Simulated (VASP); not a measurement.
# Mg2Ge2N (P-3m1) in VASP: a series of runs, part 2 of 2

VASP 6.6.1.

## Step 5: Single point, PBE

This run uses another cell than the first one, of 16.41 Å³/atom, 1.122 times its volume.

Contents of INCAR:

```
SYSTEM = Mg2Ge2N
PREC = Accurate
ENCUT = 520
EDIFF = 1E-6
ISMEAR = 0
SIGMA = 0.1
LREAL = .False.
LASPH = .True.
NELM = 100
ALGO = Normal
ISIF = 2
LWAVE = .False.
LCHARG = .False.
GGA = PE
NBANDS = 26
```

Contents of KPOINTS:

```
regular mesh
0
Gamma
  12 12 4
  0 0 0
```

Contents of POSCAR:

```
Mg2Ge2N
1.0
    3.2690058686      0.0000000000      0.0000000000
   -1.6345029343      2.8310421274      0.0000000000
    0.0000000000      0.0000000000      8.8650583741
Mg Ge N
2 2 1
Direct
    0.6666666667      0.3333333333      0.8841026418
    0.3333333333      0.6666666667      0.1158973582
    0.3333333333      0.6666666667      0.6031777571
    0.6666666667      0.3333333333      0.3968222429
    0.0000000000      0.0000000000      0.0000000000
```

Command:

```sh
> cat potpaw_PBE.64/Mg/POTCAR potpaw_PBE.64/Ge_d/POTCAR potpaw_PBE.64/N/POTCAR > POTCAR
> mpirun -np 1 vasp_std > vasp.out
```

Run time: 1.8 min. Hardware: 1 thread of Intel Xeon Platinum 8488C (Sapphire Rapids), shared host; peak memory 0.28 GiB.

Results (log left out):

- Free energy: -21.8404 eV
- Pressure: -0.1 GPa
- Largest force: 0.048 eV/Å

Forces on the atoms (eV/Å):
```
Mg   0.000  0.000  0.048
Mg   0.000  0.000 -0.048
Ge   0.000  0.000  0.024
Ge   0.000  0.000 -0.024
N    0.000  0.000  0.000
```

Stress tensor (GPa, compression positive):
```
-0.11  0.00  0.00
 0.00 -0.11  0.00
 0.00  0.00 -0.23
```

Levels at points of the mesh, in eV from the Fermi level:
```tsv
k point	band 16	band 17	band 18	band 19	band 20	band 21	band 22	band 23
(0.00, 0.00, 0.00)	-1.02	-1.02	2.84	3.18	3.82	3.82	6.07	6.07
(0.50, 0.00, 0.00)	-3.43	-1.79	-1.64	0.43	0.79	1.23	3.27	4.36
(0.00, 0.00, 0.50)	-1.02	-1.02	0.40	3.83	3.83	5.21	6.05	6.05
(0.50, 0.00, 0.50)	-2.87	-2.57	-1.78	-0.26	0.78	2.34	4.04	4.26
```

## Step 6: Single point, PBE

This run uses another cell than the first one, of 16.41 Å³/atom, 1.122 times its volume.

Contents of INCAR:

```
PREC     = Accurate       # precision mode
ENCUT    = 520            # plane-wave cutoff, eV
EDIFF    = 1E-6           # SCF threshold, eV
ISMEAR   = 0              # smearing method
SIGMA    = 0.1            # smearing width, eV
LREAL    = False          # projectors in reciprocal space
LASPH    = True           # aspherical terms in the spheres
NELM     = 80             # most SCF steps
ALGO     = Normal         # electronic algorithm
ISIF     = 2              # what is computed and relaxed
LWAVE    = False          # write WAVECAR
LCHARG   = False          # write CHGCAR
GGA      = PE             # functional
NBANDS   = 26             # bands
```

Contents of KPOINTS:

```
Automatic mesh
0
Gamma
  12 12 4
```

POSCAR is that of step 5.

Potentials or basis: VASP PAW PBE potentials, release 64 (Mg, Ge_d, N).

Command:

```sh
> cat potpaw_PBE.64/Mg/POTCAR potpaw_PBE.64/Ge_d/POTCAR potpaw_PBE.64/N/POTCAR > POTCAR
> mpirun -np 1 vasp_std > vasp.out
```

Wall time 93 s (1 thread of Intel Xeon Platinum 8488C (Sapphire Rapids), shared host); peak memory 0.28 GiB.

Results (log left out):

| Item | Value |
| --- | --- |
| Free energy | -21.8404 eV |
| Pressure | -0.1 GPa |
| Largest force | 0.048 eV/Å |

Forces on the atoms (eV/Å):
```
Mg   0.000  0.000  0.048
Mg   0.000  0.000 -0.048
Ge   0.000  0.000  0.024
Ge   0.000  0.000 -0.024
N    0.000  0.000  0.000
```

Stress tensor (GPa, compression positive):
```
-0.11  0.00  0.00
 0.00 -0.11  0.00
 0.00  0.00 -0.23
```

Levels at points of the mesh, in eV from the Fermi level:
```tsv
k point	band 16	band 17	band 18	band 19	band 20	band 21	band 22	band 23
(0.00, 0.00, 0.00)	-1.02	-1.02	2.84	3.18	3.82	3.82	6.07	6.07
(0.50, 0.00, 0.00)	-3.43	-1.79	-1.64	0.43	0.79	1.23	3.27	4.36
(0.00, 0.00, 0.50)	-1.02	-1.02	0.40	3.83	3.83	5.21	6.05	6.05
(0.50, 0.00, 0.50)	-2.87	-2.57	-1.78	-0.26	0.78	2.34	4.04	4.26
```

## Step 7: Single point, PBE

Contents of INCAR:

```
SYSTEM = Mg2Ge2N
PREC = Accurate ; ENCUT = 600
EDIFF = 1E-6 ; ISMEAR = 0
SIGMA = 0.1 ; LREAL = .False.
LASPH = .True. ; NELM = 120
ALGO = Normal ; ISIF = 2
LWAVE = .False. ; LCHARG = .True.
GGA = PE ; LELF = .True.
LVHAR = .True. ; NBANDS = 34
GGA_COMPAT = .False.
```

Contents of KPOINTS:

```
Automatic mesh
0
Gamma
  6 6 2
  0 0 0
```

Contents of POSCAR:

```
Mg2Ge2N
1.0
    3.1563538500      0.0000000000      0.0000000000
   -1.5781769200      2.7334826200      0.0000000000
    0.0000000000      0.0000000000      8.4735918400
Mg Ge N
2 2 1
Direct
    0.6666666700      0.3333333300      0.8658250600
    0.3333333300      0.6666666700      0.1341749400
    0.3333333300      0.6666666700      0.6841193400
    0.6666666700      0.3333333300      0.3158806600
    0.0000000000      0.0000000000      0.0000000000
```

Potentials or basis: VASP PAW PBE potentials, release 64 (Mg_sv, Ge_d, N).

Command:

```sh
> cat potpaw_PBE.64/Mg_sv/POTCAR potpaw_PBE.64/Ge_d/POTCAR potpaw_PBE.64/N/POTCAR > POTCAR
> mpirun -np 1 vasp_std > vasp.out
```

OUTCAR:

```text
SYSTEM = Mg2Ge2N
   PREC = Accurate
   ENCUT = 600
   EDIFF = 1E-6
   ISMEAR = 0
   LREAL = .False.
   LASPH = .True.
   NELM = 120
   ISIF = 2
   GGA = PE

 ion  position               nearest neighbor table
   1  0.667  0.333  0.866-   3 2.39   3 2.39   3 2.39
   2  0.333  0.667  0.134-   4 2.39   4 2.39   4 2.39
   3  0.333  0.667  0.684-   1 2.39   1 2.39   1 2.39
   4  0.667  0.333  0.316-   2 2.39   2 2.39   2 2.39
   5  0.000  0.000  0.000-

  LATTYP: Found a hexagonal cell.
 ALAT       =     3.1563538500
 C/A-ratio  =     2.6846140334

  Lattice vectors:

 A1 = (   3.1563538500,   0.0000000000,   0.0000000000)
 A2 = (  -1.5781769200,   2.7334826200,   0.0000000000)
 A3 = (   0.0000000000,   0.0000000000,   8.4735918400)

Analysis of symmetry for initial positions (statically):
=====================================================================
 Subroutine PRICEL returns:
 Original cell was already a primitive cell.

 Routine SETGRP: Setting up the symmetry group for a
 hexagonal supercell.

[... 161 lines left out ...]

 E-fermi :   5.3466     XC(G=0): -10.9324

 val. band max:        5.2892827169   @ k =   0.1667   0.1667   0.0000
 cond. band min:       5.3713634924   @ k =   0.3333   0.0000   0.5000
 fundamental gap:      0.0820807755
 Fermi energy:         5.3466177620

 k-point     1 :       0.0000    0.0000    0.0000
  band No.  band energies     occupation
      1     -69.1518      2.00000
      2     -69.1462      2.00000
      3     -35.9595      2.00000
      4     -35.9156      2.00000
      5     -35.9027      2.00000
      6     -35.9027      2.00000
[... 507 lines left out ...]
     33      13.0926      0.00000
     34      13.6204      0.00000

------------------------ aborting loop because EDIFF is reached ----------------------------------------

  FORCE on cell =-STRESS in cart. coord.  units (eV):
  Direction    XX          YY          ZZ          XY          YZ          ZX
  --------------------------------------------------------------------------------------
  -------------------------------------------------------------------------------------
  Total        9.1921398      9.1921398     10.0928085      0.0000000      0.0000000      0.0000000
  in kB      201.4455422    201.4455426    221.1836767      0.0000004      0.0000000      0.0000000
  external PRESSURE =     208.0249205 kB  Pullay stress =       0.0000000 kB

 VOLUME and BASIS-vectors are now :
 -----------------------------------------------------------------------------
  energy-cutoff  :      600.00
  volume of cell :       73.11
      direct lattice vectors                 reciprocal lattice vectors
     3.156353850  0.000000000  0.000000000     0.316821259  0.182916838  0.000000000
    -1.578176920  2.733482620  0.000000000     0.000000000  0.365833678  0.000000000
     0.000000000  0.000000000  8.473591840     0.000000000  0.000000000  0.118013709

 POSITION                                       TOTAL-FORCE (eV/Angst)
 -----------------------------------------------------------------------------------
      1.57818      0.91116      7.33665        -0.000000     -0.000000      4.799934
     -0.00000      1.82232      1.13694         0.000000      0.000000     -4.799934
     -0.00000      1.82232      5.79695        -0.000000      0.000000     -5.137440
      1.57818      0.91116      2.67664         0.000000      0.000000      5.137440
      0.00000      0.00000      0.00000         0.000000      0.000000      0.000000
 -----------------------------------------------------------------------------------
    total drift:                               -0.000000      0.000000      0.000000

  FREE ENERGIE OF THE ION-ELECTRON SYSTEM (eV)
  ---------------------------------------------------
  free  energy   TOTEN  =       -17.6522152076 eV

  energy  without entropy=      -17.6400448424  energy(sigma->0) =      -17.64613002
```

Wall time 58 s (1 thread of Intel Xeon Platinum 8259CL at 2.50GHz (Skylake/Cascade Lake), shared host); peak memory 0.23 GiB.

Results:

```
Free energy   : -17.6522 eV
Pressure      : 20.8 GPa
Largest force : 5.137 eV/Å
```

Forces in eV/Å, atoms in the order of the input:
```
Mg   0.000  0.000  4.800
Mg   0.000  0.000 -4.800
Ge   0.000  0.000 -5.137
Ge   0.000  0.000  5.137
N    0.000  0.000  0.000
```

Stress tensor (GPa, compression positive):
```
20.14  0.00  0.00
 0.00 20.14  0.00
 0.00  0.00 22.12
```

Caveat: the k points lie up to 0.38 Å⁻¹ apart; the cutoff is under 1.25 times the usual one of these potentials, so pressure, stress and relaxed cells hold a basis-set (Pulay) error; forces of over 1 eV/Å act on the atoms, so gaps and moduli don't describe the material at rest.

## Step 8: The runs side by side

| task | potentials or basis | cell | k mesh | cutoff (eV) | second run | gap on the mesh (eV) | pressure (GPa) | largest force (eV/Å) |
| --- | --- | --- | --- | --- | --- | --- | --- | --- |
| single point | VASP PAW PBE potentials, release 64 (Mg, Ge_d, N) | a = 3.156, b = 3.156, c = 8.474 Å, angles 90.0, 90.0, 120.0°, 5 atoms | 6 × 6 × 2 | 520 | - | none | 21.0 | 5.13 |
| single point | VASP PAW PBE potentials, release 64 (Mg, Ge_d, N) | a = 3.279, b = 3.279, c = 8.772 Å, angles 90.0, 90.0, 120.0°, 5 atoms | 6 × 6 × 2 | 520 | - | none | 0.0 | 0.05 |
| relaxation of cell and atoms | VASP PAW PBE potentials, release 64 (Mg, Ge_d, N) | relaxed from a = 3.156, b = 3.156, c = 8.474 Å, angles 90.0, 90.0, 120.0°, 5 atoms | 6 × 6 × 2 | 600 | - | none | -0.2 | 0.03 |
| single point | VASP PAW PBE potentials, release 64 (Mg, Ge_d, N) | a = 3.269, b = 3.269, c = 8.865 Å, angles 90.0, 90.0, 120.0°, 5 atoms | 12 × 12 × 4 | 520 | - | none | -0.1 | 0.05 |
| single point | VASP PAW PBE potentials, release 64 (Mg_sv, Ge_d, N) | a = 3.156, b = 3.156, c = 8.474 Å, angles 90.0, 90.0, 120.0°, 5 atoms | 6 × 6 × 2 | 600 | valence_matched | none | 20.8 | 5.14 |

Alike in all rows: level PBE; no spin polarisation; smearing gaussian 0.1 eV.

Caveats: some runs use coarse meshes; forces of over 1 eV/Å act on the atoms, so gaps and moduli don't describe the material at rest (some runs); the cutoff is under 1.25 times the usual one of these potentials, so pressure, stress and relaxed cells hold a basis-set (Pulay) error (some runs).

Absolute energies hang on the potentials; compare differences alone.

A closer look at the VASP input:

A setting needs another look in one of the VASP runs behind these results (Mg2Ge2N, PBE, 6×6×2 mesh, Mg_sv Ge_d). ENCUT = 600 eV leaves little margin over the default cutoff (ENMAX) of the Mg_sv potential. An incomplete basis shows most in the stress, where it acts as a false pressure (Pulay stress), and so also in a relaxed cell. The usual choice for stresses is about 1.3 times the largest ENMAX.

The run was repeated with this line in the INCAR, and nothing else changed:

```
ENCUT = 650
```

|  | first run | second run |
| --- | --- | --- |
| pressure (GPa) | 20.80 | 20.59 |
| largest force on an atom (eV/Å) | 5.137 | 5.135 |

With the change the pressure falls by 0.21 GPa. As far as this setting goes, the second run's values are the better ones. The other settings and the input cell are as before, and weren't tested.

Both runs used VASP 6.6.1, the later one in a build with local bug fixes that don't change this comparison. The second took 39 s on one core of an Intel Xeon 6975P-C, on a shared host.
